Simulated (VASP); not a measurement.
Crystal: PmSe.

```
Pm Se
1.0
     0.00000    3.22319    3.22319
     3.22319    0.00000    3.22319
     3.22319    3.22319    0.00000
Pm Se
1 1
Direct
  0.00000 0.00000 0.00000
  0.25000 0.25000 0.25000
```

The cell comes from a database or a generator and needn't be the stable form of this composition.

Base run:

```yaml
Program: VASP 6.6.1
Functional: LDA
Potentials_or_basis: VASP PAW PBE potentials, recommended
Cutoff: 520 eV
k_mesh: 5 × 5 × 5
Occupations: gaussian, width 0.05 eV
Spin: collinear spin, zero start
Starting_moments: "[0.0, 0.0] μB"
Hubbard_terms: Pm f U = 4 eV
```

Its results: pressure 2.1 GPa; net moment -4.87 μB per cell; site moments Pm -4.43; Se +0.04 μB.

Problem. The run is repeated on the same cell with these changes: spin from collinear spin, zero start to collinear spin, ferromagnetic start; fixed moment from none to 0 μB. What comes out?

Solution. Pressure 1.2 GPa; net moment 0.00 μB per cell; site moments Pm -0.47; Se +0.01 μB.

Several settings changed at once, so the effect can't be laid on one alone.

Caveats: the magnetic or orbital state may not be the lowest; the potentials were made for another functional, which shifts forces and pressure; moment held away from its start (some runs).

Of two timed runs behind this (LDA+U single point; inputs of 2 atoms), the shorter took 52 s of wall time and the longer 85 s, on one MPI rank of Intel Xeon Platinum 8375C (Ice Lake). Launch command: `mpirun -np 1 vasp_std > vasp.out`. The hosts were shared with other jobs.

Follow-up:

There is a warning in the output of one of the VASP runs behind these results (PmSe, LDA+U, 5×5×5 mesh):

```
Your highest band is occupied at some k-points! Unless you are
performing a calculation for an insulator or semiconductor, without
unoccupied bands, you have included TOO FEW BANDS!! Please increase
the parameter NBANDS in file INCAR to ensure that the highest band
is unoccupied at all k-points. It is always recommended to include
a few unoccupied bands to accelerate the convergence of
molecular-dynamics runs (even for insulators or semiconductors),
since the presence of unoccupied bands improves wavefunction
prediction and helps to suppress 'band-crossings'.
```

With 14 bands the highest one wasn't always empty. A run without an empty band can't tell whether further states should be occupied, and if they should, its results are off.

The run was repeated with this line in the INCAR, and nothing else changed:

```
NBANDS = 20
```

The warning no longer appears.

|  | first run | second run |
| --- | --- | --- |
| energy per atom, σ → 0 (eV) | -6.8970 | -6.7669 |
| pressure (GPa) | 2.08 | 2.55 |
| size of the cell's net moment (μB) | 4.87 | 4.91 |

With the change the energy per atom rises by 0.1301 eV and the pressure rises by 0.47 GPa. The second run ends at a higher free energy than the first, so it may have settled in another state. The other settings and the input cell are as before, and weren't tested.

Both runs used VASP 6.6.1, the later one in a build with local bug fixes that don't change this comparison. The second took 48 s on one core of an Intel Xeon 6975P-C, on a shared host.
